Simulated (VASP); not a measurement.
The system is AlGa2Sb3.

```xyz
6
Lattice="3.5595 0.0000 0.0000 0.0000 3.5595 0.0000 0.0000 0.0000 10.7769" Properties=species:S:1:pos:R:3 pbc="T T T"
Al    1.7797    1.7797    0.0000
Ga    1.7797    1.7797    3.5006
Ga    1.7797    1.7797    7.2763
Sb    0.0000    0.0000    9.0425
Sb    0.0000    0.0000    1.7343
Sb    0.0000    0.0000    5.3884
```

The cell was generated, and may not be a known phase.

```yaml
Program: VASP 6.6.1
Task: relaxation of cell and atoms
Functional: PBE
Potentials_or_basis: VASP PAW PBE potentials, release 64 (Al, Ga_d, Sb)
Cutoff: 600 eV
k_mesh: 10 × 10 × 4
Occupations: gaussian, width 0.1 eV
Spin: no spin polarisation
```

At the start: pressure 1.3 GPa; volume 22.76 Å³/atom.

Question: How do energy, volume and symmetry change on relaxing?

Answer: Over 27 steps the energy falls by 13.5 meV/atom and the volume is 23.44 Å³/atom (+3.0 %); space group P4/mmm (No. 123, to 0.1 Å) before and after.

Step by step:
| step | energy change (eV) | largest force (eV/Å) | pressure (GPa) | volume (Å³) |
| --- | --- | --- | --- | --- |
| 1 | 0.0000 | 0.1988 | 1.28 | 136.54 |
| 2 | -0.0252 | 0.1811 | -0.13 | 140.18 |
| 3 | -0.0262 | 0.1847 | -0.47 | 141.10 |
| 4 | -0.0380 | 0.1685 | -0.35 | 140.85 |
| 5 | -0.0657 | 0.1150 | 0.07 | 140.04 |
| 6 | -0.0503 | 0.2108 | 1.44 | 138.23 |
| 7 | -0.0758 | 0.0156 | 0.50 | 139.41 |
| 8 | -0.0765 | 0.0289 | -0.44 | 142.26 |
| 9 | -0.0786 | 0.0140 | -0.01 | 140.93 |
| 10 | -0.0787 | 0.0132 | -0.01 | 140.92 |
| 11 | -0.0789 | 0.0178 | 0.00 | 140.91 |
| 12 | -0.0793 | 0.0386 | 0.01 | 140.90 |
| 13 | -0.0792 | 0.0645 | 0.05 | 140.86 |
| 14 | -0.0795 | 0.0510 | 0.02 | 140.88 |
| 15 | -0.0795 | 0.0541 | 0.03 | 140.88 |
| 16 | -0.0795 | 0.0546 | 0.02 | 140.89 |
| 17 | -0.0796 | 0.0556 | 0.01 | 140.91 |
| 18 | -0.0796 | 0.0564 | 0.00 | 140.96 |
| 19 | -0.0796 | 0.0563 | 0.00 | 140.93 |
| 20 | -0.0797 | 0.0546 | -0.01 | 140.94 |
| 21 | -0.0799 | 0.0498 | -0.02 | 140.95 |
| 22 | -0.0803 | 0.0401 | -0.06 | 140.98 |
| 23 | -0.0808 | 0.0205 | -0.14 | 141.04 |
| 24 | -0.0806 | 0.0194 | -0.27 | 141.15 |
| 25 | -0.0809 | 0.0082 | -0.18 | 141.08 |
| 26 | -0.0812 | 0.0086 | -0.12 | 140.87 |
| 27 | -0.0813 | 0.0094 | -0.05 | 140.66 |

Final structure:
```
Al Ga Sb
1.0
     3.48203    0.00000    0.00000
     0.00000    3.48203    0.00000
     0.00000    0.00000   11.60096
Al Ga Sb
1 2 3
Direct
  0.50000 0.50000 0.00000
  0.50000 0.50000 0.33099
  0.50000 0.50000 0.66901
  0.00000 0.00000 0.84555
  0.00000 0.00000 0.15445
  0.00000 0.00000 0.50000
```

Caveat: the highest band isn't always empty, so the run may have too few bands.

Timing: the PBE cell relaxation behind this (6 atoms in its input) took 51 min of wall time on one MPI rank of Intel Xeon 6975P-C (Granite Rapids). The command was `mpirun -np 1 vasp_std > vasp.out`. The host was shared with other jobs, which can slow a run.

A second look at the settings:

There is a warning in the output of the VASP run above:

```
Your highest band is occupied at some k-points! Unless you are
performing a calculation for an insulator or semiconductor, without
unoccupied bands, you have included TOO FEW BANDS!! Please increase
the parameter NBANDS in file INCAR to ensure that the highest band
is unoccupied at all k-points. It is always recommended to include
a few unoccupied bands to accelerate the convergence of
molecular-dynamics runs (even for insulators or semiconductors),
since the presence of unoccupied bands improves wavefunction
prediction and helps to suppress 'band-crossings'.
```

With 26 bands the highest one wasn't always empty. A run without an empty band can't tell whether further states should be occupied, and if they should, its results are off.

So the calculation was run again with this line in the INCAR, all else as before:

```
NBANDS = 37
```

The warning no longer appears.

|  | first run | second run |
| --- | --- | --- |
| relaxed volume per atom (Å³) | 23.44 | 23.41 |
| relaxed length of the first cell vector (Å) | 3.482 | 3.482 |
| relaxed length of the third cell vector (Å) | 11.601 | 11.582 |

Here the values hardly move, which could only be known by checking.

Both runs used VASP 6.6.1, the later one in a build with local bug fixes. The second took 36 min on one core of an Intel Xeon 6975P-C, on a shared host.
